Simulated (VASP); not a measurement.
# LaSb2Au: interstitial H from one void to a neighbouring one, part 4 of 4

Wanted: the minimum-energy path in LaSb2Au for this move: interstitial H from one void to a neighbouring one. The start is a cell from a database of measured crystal structures.

VASP 6.6.1, plane waves and PAW; the level of theory is named at each step.

So far. Step 4 (Relax the end): The run ended after 37 ionic steps, 0.561 eV below its first step, once the forces on the free atoms met EDIFFG = -0.05. Step 4 (Relax the end): H moved by 1.09 Å, so this state is no longer the site that was set up, and the path will join the minima actually found.

## (5) Nudged elastic band

Level of this step: LDA; plane waves and PAW (Au, La, Sb, H) (VASP).

Images on a straight line between the ends relax across the path, while springs keep them spaced along it.

INCAR

```
SYSTEM = La4Sb8HAu4
PREC = Normal
ENCUT = 280
EDIFF = 1E-05
NELM = 120
ISMEAR = 1
SIGMA = 0.15
LREAL = Auto
ALGO = Fast
GGA = CA
NBANDS = 81
LWAVE = .FALSE.
LCHARG = .FALSE.
IMAGES = 3
SPRING = -5
IBRION = 3
POTIM = 0.15
NSW = 60
EDIFFG = -0.05
ISYM = 0
ISIF = 0
SMASS = 1
```

POSCAR

```
La4Sb8HAu4
1.0
    4.3875942877      4.3875942877      0.0000000000
   -4.3875942877      4.3875942877      0.0000000000
    0.0000000000      0.0000000000     10.2590976983
Au La Sb H
4 4 8 1
Direct
    0.4956952061      0.9983600572      0.0076282119
    0.9940955886      0.4997569196      0.0072766656
    0.9962774832      0.0000288820      0.0072210554
    0.4971974406      0.4991086701      0.0078675695
    0.2454184177      0.2486675385      0.2583235851
    0.7450797117      0.7485499537      0.2564051961
    0.2453884792      0.7507597228      0.7567453512
    0.7471290258      0.2507014198      0.7565636739
    0.5030743464      0.9891805620      0.5074707378
    0.9922310893      0.5028908341      0.5070824163
    0.9919634542      0.9988333841      0.5069587870
    0.5025380904      0.5125919933      0.5080417116
    0.2471459315      0.2509807402      0.8335460359
    0.7460569373      0.7505685162      0.8315916301
    0.2454424821      0.7482945972      0.1799964689
    0.7458357294      0.2483620747      0.1808084492
    0.3027299304      0.2509331563      0.4726460384
```

KPOINTS

```
Automatic mesh
0
Monkhorst-Pack
3 3 2
0 0 0
```

00/POSCAR

```
La4Sb8HAu4
1.0
    4.3875942877      4.3875942877      0.0000000000
   -4.3875942877      4.3875942877      0.0000000000
    0.0000000000      0.0000000000     10.2590976983
Au La Sb H
4 4 8 1
Direct
    0.4956952061      0.9983600572      0.0076282119
    0.9940955886      0.4997569196      0.0072766656
    0.9962774832      0.0000288820      0.0072210554
    0.4971974406      0.4991086701      0.0078675695
    0.2454184177      0.2486675385      0.2583235851
    0.7450797117      0.7485499537      0.2564051961
    0.2453884792      0.7507597228      0.7567453512
    0.7471290258      0.2507014198      0.7565636739
    0.5030743464      0.9891805620      0.5074707378
    0.9922310893      0.5028908341      0.5070824163
    0.9919634542      0.9988333841      0.5069587870
    0.5025380904      0.5125919933      0.5080417116
    0.2471459315      0.2509807402      0.8335460359
    0.7460569373      0.7505685162      0.8315916301
    0.2454424821      0.7482945972      0.1799964689
    0.7458357294      0.2483620747      0.1808084492
    0.3027299304      0.2509331563      0.4726460384
```

01/POSCAR

```
La4Sb8HAu4
1.0
    4.3875942877      4.3875942877      0.0000000000
   -4.3875942877      4.3875942877      0.0000000000
    0.0000000000      0.0000000000     10.2590976983
Au La Sb H
4 4 8 1
Direct
    0.4973604716      0.9988534740      0.0037667707
    0.9959869766      0.4999941079      0.0034296317
    0.9973239982      0.0004208203      0.0034015726
    0.4980552740      0.4990378334      0.0039002936
    0.2470395526      0.2493898636      0.2543857376
    0.7466509699      0.7493687091      0.2530746329
    0.2468534635      0.7506782590      0.7524852405
    0.7481808327      0.2506435849      0.7532411965
    0.5040076931      0.9936428052      0.5035849616
    0.9920039420      0.5004525263      0.5033462750
    0.9936264024      1.0016469439      0.5029997162
    0.5038154682      0.5090811290      0.5039267059
    0.2480749950      0.2507428882      0.8300885525
    0.7473054150      0.7504930028      0.8287255594
    0.2469069951      0.7490650572      0.1764879175
    0.7472345542      0.2491733211      0.1775841682
    0.2858909328      0.3710582975      0.4854568760
```

02/POSCAR

```
La4Sb8HAu4
1.0
    4.3875942877      4.3875942877      0.0000000000
   -4.3875942877      4.3875942877      0.0000000000
    0.0000000000      0.0000000000     10.2590976983
Au La Sb H
4 4 8 1
Direct
    0.4990257370      0.9993468907     -0.0000946705
    0.9978783647      0.5002312962     -0.0004174021
    0.9983705132      0.0008127586     -0.0004179103
    0.4989131073      0.4989669967     -0.0000669824
    0.2486606874      0.2501121887      0.2504478901
    0.7482222281      0.7501874645      0.2497440698
    0.2483184478      0.7505967951      0.7482251298
    0.7492326396      0.2505857500      0.7499187191
    0.5049410398      0.9981050484      0.4996991854
    0.9917767948      0.4980142185      0.4996101338
    0.9952893505      1.0044605038      0.4990406454
    0.5050928460      0.5055702646      0.4998117002
    0.2490040584      0.2505050362      0.8266310691
    0.7485538927      0.7504174893      0.8258594888
    0.2483715081      0.7498355172      0.1729793661
    0.7486333790      0.2499845674      0.1743598873
    0.2690519352      0.4911834386      0.4982677135
```

03/POSCAR

```
La4Sb8HAu4
1.0
    4.3875942877      4.3875942877      0.0000000000
   -4.3875942877      4.3875942877      0.0000000000
    0.0000000000      0.0000000000     10.2590976983
Au La Sb H
4 4 8 1
Direct
    0.5006910025      0.9998403074     -0.0039561118
    0.9997697528      0.5004684846     -0.0042644360
    0.9994170283      0.0012046969     -0.0042373932
    0.4997709407      0.4988961600     -0.0040342583
    0.2502818223      0.2508345138      0.2465100426
    0.7497934863      0.7510062199      0.2464135066
    0.2497834321      0.7505153312      0.7439650192
    0.7502844464      0.2505279151      0.7465962416
    0.5058743865      1.0025672917      0.4958134092
    0.9915496476      0.4955759107      0.4958739926
    0.9969522986      1.0072740636      0.4950815745
    0.5063702239      0.5020594003      0.4956966944
    0.2499331218      0.2502671842      0.8231735857
    0.7498023704      0.7503419758      0.8229934182
    0.2498360211      0.7506059773      0.1694708147
    0.7500322038      0.2507958138      0.1711356064
    0.2522129376      0.6113085798      0.5110785510
```

04/POSCAR

```
La4Sb8HAu4
1.0
    4.3875942877      4.3875942877      0.0000000000
   -4.3875942877      4.3875942877      0.0000000000
    0.0000000000      0.0000000000     10.2590976983
Au La Sb H
4 4 8 1
Direct
    0.5023562680      1.0003337242     -0.0078175530
    1.0016611408      0.5007056729     -0.0081114699
    1.0004635433      0.0015966352     -0.0080568760
    0.5006287740      0.4988253233     -0.0080015343
    0.2519029572      0.2515568389      0.2425721951
    0.7513647445      0.7518249753      0.2430829434
    0.2512484164      0.7504338674      0.7397049085
    0.7513362533      0.2504700802      0.7432737642
    0.5068077332      1.0070295349      0.4919276330
    0.9913225003      0.4931376029      0.4921378513
    0.9986152468      1.0100876234      0.4911225037
    0.5076476017      0.4985485360      0.4915816887
    0.2508621853      0.2500293322      0.8197161023
    0.7510508481      0.7502664624      0.8201273475
    0.2513005341      0.7513764373      0.1659622633
    0.7514310286      0.2516070602      0.1679113254
    0.2353739400      0.7314337210      0.5238893886
```

PAW data sets: Au, La, Sb and H (LDA family, release 64).

On the command line:

```bash
mpirun -np 3 vasp_std
```

What it wrote:

```text
[banner, memory and clock lines left out]
running    3 mpi-ranks, on    1 nodes
 each image running on    1 cores
[...]
01/POSCAR found :  4 types and      17 ions
 LDA part: xc-table for (Slater(with rela. corr.)+CA(PZ))
 , standard interpolation
[...]
00/POSCAR found :  4 types and      17 ions
[...]
04/POSCAR found :  4 types and      17 ions
 POSCAR, INCAR and KPOINTS ok, starting setup
[...]
entering main loop
       N       E                     dE             d eps       ncg     rms          rms(c)
DAV:   1     0.107920072702E+04    0.10792E+04   -0.30059E+04  1458   0.117E+03
DAV:   2     0.181875692157E+03   -0.89733E+03   -0.82539E+03  1730   0.310E+02
DAV:   3    -0.362110712412E+02   -0.21809E+03   -0.20475E+03  1943   0.163E+02
DAV:   4    -0.881488010283E+02   -0.51938E+02   -0.48814E+02  2636   0.744E+01
[...]
RMM:  23    -0.937720866527E+02   -0.31658E-03   -0.34674E-03  2441   0.134E-01    0.804E-02
RMM:  24    -0.937723028773E+02   -0.21622E-03   -0.22530E-03  2410   0.121E-01    0.803E-02
RMM:  25    -0.937724790539E+02   -0.17618E-03   -0.20112E-03  2372   0.109E-01    0.775E-02
WARNING in EDDRMM: call to ZHEGV failed, returncode =   8  4     41
RMM:  26    -0.937725924683E+02   -0.11341E-03   -0.13594E-03  2365   0.989E-02    0.664E-02
RMM:  27    -0.937727205772E+02   -0.12811E-03   -0.12113E-03  2371   0.933E-02    0.692E-02
RMM:  28    -0.937728098927E+02   -0.89315E-04   -0.91202E-04  2289   0.826E-02    0.647E-02
WARNING in EDDRMM: call to ZHEGV failed, returncode =   6  3     17
RMM:  29    -0.937728812443E+02   -0.71352E-04   -0.76709E-04  2275   0.766E-02    0.674E-02
RMM:  30    -0.937729273564E+02   -0.46112E-04   -0.59673E-04  2213   0.702E-02    0.593E-02
RMM:  31    -0.937729628521E+02   -0.35496E-04   -0.49217E-04  2194   0.650E-02    0.540E-02
WARNING in EDDRMM: call to ZHEGV failed, returncode =   8  4     19
RMM:  32    -0.937729723749E+02   -0.95228E-05   -0.37467E-04  2198   0.621E-02    0.350E-02
RMM:  33    -0.937729919144E+02   -0.19540E-04   -0.38858E-04  2201   0.592E-02    0.186E-02
WARNING in EDDRMM: call to ZHEGV failed, returncode =   8  4     44
RMM:  34    -0.937730142890E+02   -0.22375E-04   -0.24842E-04  2044   0.532E-02    0.179E-02
RMM:  35    -0.937730333047E+02   -0.19016E-04   -0.20854E-04  1975   0.490E-02    0.174E-02
RMM:  36    -0.937730497822E+02   -0.16478E-04   -0.17902E-04  1893   0.465E-02    0.171E-02
RMM:  37    -0.937730623411E+02   -0.12559E-04   -0.13589E-04  1811   0.434E-02    0.170E-02
RMM:  38    -0.937730721809E+02   -0.98398E-05   -0.10775E-04  1742   0.410E-02    0.170E-02
WARNING in EDDRMM: call to ZHEGV failed, returncode =   8  4     47
RMM:  39    -0.937730813752E+02   -0.91944E-05   -0.98456E-05  1645   0.390E-02
   1 F= -.93773081E+02 E0= -.93771335E+02  d E =-.937731E+02
[...]
WARNING in EDDRMM: call to ZHEGV failed, returncode =   6  3     52
WARNING in EDDRMM: call to ZHEGV failed, returncode =   6  3     55
[... from here on, the cycles between the ionic steps are left out ...]
   2 F= -.94061992E+02 E0= -.94058363E+02  d E =-.288911E+00
   6 F= -.94214459E+02 E0= -.94208668E+02  d E =-.926418E-02
  11 F= -.94243155E+02 E0= -.94237367E+02  d E =-.413750E-02
  16 F= -.94258231E+02 E0= -.94252464E+02  d E =-.246446E-02
  21 F= -.94267532E+02 E0= -.94261802E+02  d E =-.148880E-02
  26 F= -.94272963E+02 E0= -.94267236E+02  d E =-.880902E-03
  31 F= -.94276185E+02 E0= -.94270432E+02  d E =-.515267E-03
  36 F= -.94278127E+02 E0= -.94272339E+02  d E =-.310596E-03
  41 F= -.94279245E+02 E0= -.94273415E+02  d E =-.172116E-03
  46 F= -.94279769E+02 E0= -.94273891E+02  d E =-.720261E-04
  51 F= -.94279946E+02 E0= -.94274007E+02  d E =-.106178E-04
  56 F= -.94279858E+02 E0= -.94273844E+02  d E =0.399644E-04
  59 F= -.94279704E+02 E0= -.94273642E+02  d E =0.570717E-04
  60 F= -.94279637E+02 E0= -.94273557E+02  d E =0.674604E-04
damped:  g(F)=  0.266E-02 g(S)=  0.000E+00 dE (1.order)=-0.528E-02
```

Wall time 33 min (3 MPI ranks of AMD EPYC 7R43, shared host); peak memory 0.59 GiB.

Parts of OUTCAR (step 5):

```text
  tangential force (eV/A)        -0.158525
  left and right image   0.903366  0.923238 A

  tangential force (eV/A)        -0.161023
  left and right image   0.906192  0.926745 A

 k-point     1 :       0.0000    0.0000    0.2500
  band No.  band energies     occupation
    ...
     59       7.4428      2.00000
     60       7.4534      2.00000
     61       7.8731      2.00000
     62       8.1128      2.00000
     63       9.0873      2.03142
     64       9.6217     -0.00123
     65       9.6366     -0.00076
     66      10.0387     -0.00000
     67      10.1986     -0.00000
     68      10.8150     -0.00000
    ...

 POSITION                                       TOTAL-FORCE (eV/Angst)
 -----------------------------------------------------------------------------------
     -2.20396      6.58353      0.03783         0.002584      0.004914      0.006370
      2.18454      6.58955      0.03876        -0.004252      0.005018      0.004627
      4.37602      4.38799      0.03724        -0.001993     -0.000013      0.006312
     -0.01601      4.38571      0.03848        -0.004363      0.006224      0.005760
     -0.01575      2.20267      2.59613         0.002508     -0.002799     -0.013150
     -0.01824      6.59470      2.59908        -0.005101      0.005359      0.008457
     -2.21302      4.39871      7.72740        -0.002248      0.004697      0.005520
      2.19161      4.38143      7.72916         0.000238      0.004039      0.004297
     -2.22644      6.59988      5.16458         0.000579      0.001921      0.002430
      2.08416      6.54735      5.19235        -0.009023      0.008214      0.002916
      4.37560      4.40769      5.15779        -0.003756      0.008531      0.004851
      0.03789      4.53752      5.19550        -0.020596     -0.016055      0.008478
     -0.01306      2.19915      8.51333        -0.000284      0.003828      0.006768
     -0.00680      6.57960      8.51202        -0.001045      0.001385      0.000461
[...]
-----------------------------------------------------------------------------------
    total drift:                                0.071313     -0.089017      0.137396

  FREE ENERGIE OF THE ION-ELECTRON SYSTEM (eV)
  ---------------------------------------------------
  free  energy   TOTEN  =       -94.2796369031 eV

  energy  without entropy=      -94.2613972081  energy(sigma->0) =      -94.27355700

  tangential force (eV/A)        -0.164264
  left and right image   0.909087  0.930327 A

[... 5 parts as in an earlier step ...]

[... 10 further parts left out ...]
[key lines of the parts left out:]
E-fermi :   9.2263
```

CONTCAR:

```
La4Sb8HAu4
   1.00000000000000
     4.3875942876999998    4.3875942876999998    0.0000000000000000
    -4.3875942876999998    4.3875942876999998    0.0000000000000000
     0.0000000000000000    0.0000000000000000   10.2590976982999997
  Au              La              Sb              H
     4     4     8     1
Direct
     0.4990855633619669    1.0014011424914817    0.0036871216723312
     0.9998745757548788    0.5019837511210337    0.0037781232664533
     0.9987259745587552    0.0013648328114652    0.0036299826519214
     0.4979613271727985    0.5016091606951358    0.0037512930833260
     0.2492162896502746    0.2528060018529271    0.2530566292049768
     0.7494381409640256    0.7535951164613963    0.2533437316297498
     0.2490766194033012    0.7534577044434759    0.7532240770568627
     0.7490472815663549    0.2495468462580222    0.7533956723425026
     0.4983867735569061    1.0058272996257183    0.5034147861276996
     0.9836270669327002    0.5086154396112762    0.5061215206485051
     1.0009233177319914    0.0036577980611898    0.5027523693898659
     0.5214022830601008    0.5127671975964785    0.5064286454343959
     0.2491224858153945    0.2520984486431027    0.8298317654089329
     0.7490209910998931    0.7505707855567306    0.8297048546451820
     0.2494325107322945    0.7525804141127422    0.1777757326774461
     0.7491664342472507    0.2537994330338008    0.1768129050124511
     0.2543098925376127    0.3802456018309382    0.4561815318329366
```

The band used up its steps before its forces met the threshold, so no barrier is taken from it.

## (6) Summary of results

| Property | Result |
| --- | --- |
| result | none |

The session ends without its result: «nudged elastic band» used up its steps.

## Converging the band

The elastic band in step 5 stopped after 60 ionic steps without meeting its force threshold of 0.05 eV/Å, because NSW = 60 allowed no more. The sign is a missing line: its log doesn't end with «reached required accuracy». So its path isn't yet the one of least energy.

The first run and the new tries:

| run | outcome | wall time |
| --- | --- | --- |
| first run | not converged after 60 ionic steps | 33 min |
| more ionic steps | converged after 195 ionic steps | 18 min |

The first run was on 3 MPI ranks of AMD EPYC 7R43 (Zen 3), shared host. The rerun used another build of VASP 6.6.1, on 15 MPI ranks of AMD EPYC (Zen 3) in a virtual machine, shared host. The input that worked differs from the first in these lines:

```diff
-NSW = 60
+NSW = 300
```

VASP rounds the bands to 85 for these ranks. Started by `mpirun -np 15 vasp_std`, it ends with:

```text
DAV:   1    -0.942757339285E+02    0.22430E-05   -0.22840E-03  1560   0.141E-01    0.134E-02
RMM:   2    -0.942757430690E+02   -0.91405E-05   -0.12397E-04  1591   0.774E-02    0.496E-03
RMM:   3    -0.942757471272E+02   -0.40582E-05   -0.44396E-05  1113   0.292E-02
 195 F= -.94275747E+02 E0= -.94268870E+02  d E =-.869105E-05
damped:  g(F)=  0.171E-03 g(S)=  0.000E+00 dE (1.order)=-0.305E-03
 reached required accuracy - stopping structural energy minimisation
```

The images between the ends now lie at +0.020, +0.220 and +0.003 eV from the start, where the unfinished band had +0.016, +0.369 and +0.022 eV.

[Lines on the potential files, build, host, timing and source positions are cut from VASP's logs without a mark.]

[Logs are printed without paths, hosts, clocks, repeated set-up lines and the standing remarks that a program may print on its own settings, such as how far it seeks lower states.]

[Hosts, paths, dates, database ids (printed as entryN), source tags and the programs' standing remarks are cut or masked in the printed files.]

[Runs that stopped without an error message from VASP are left out.]
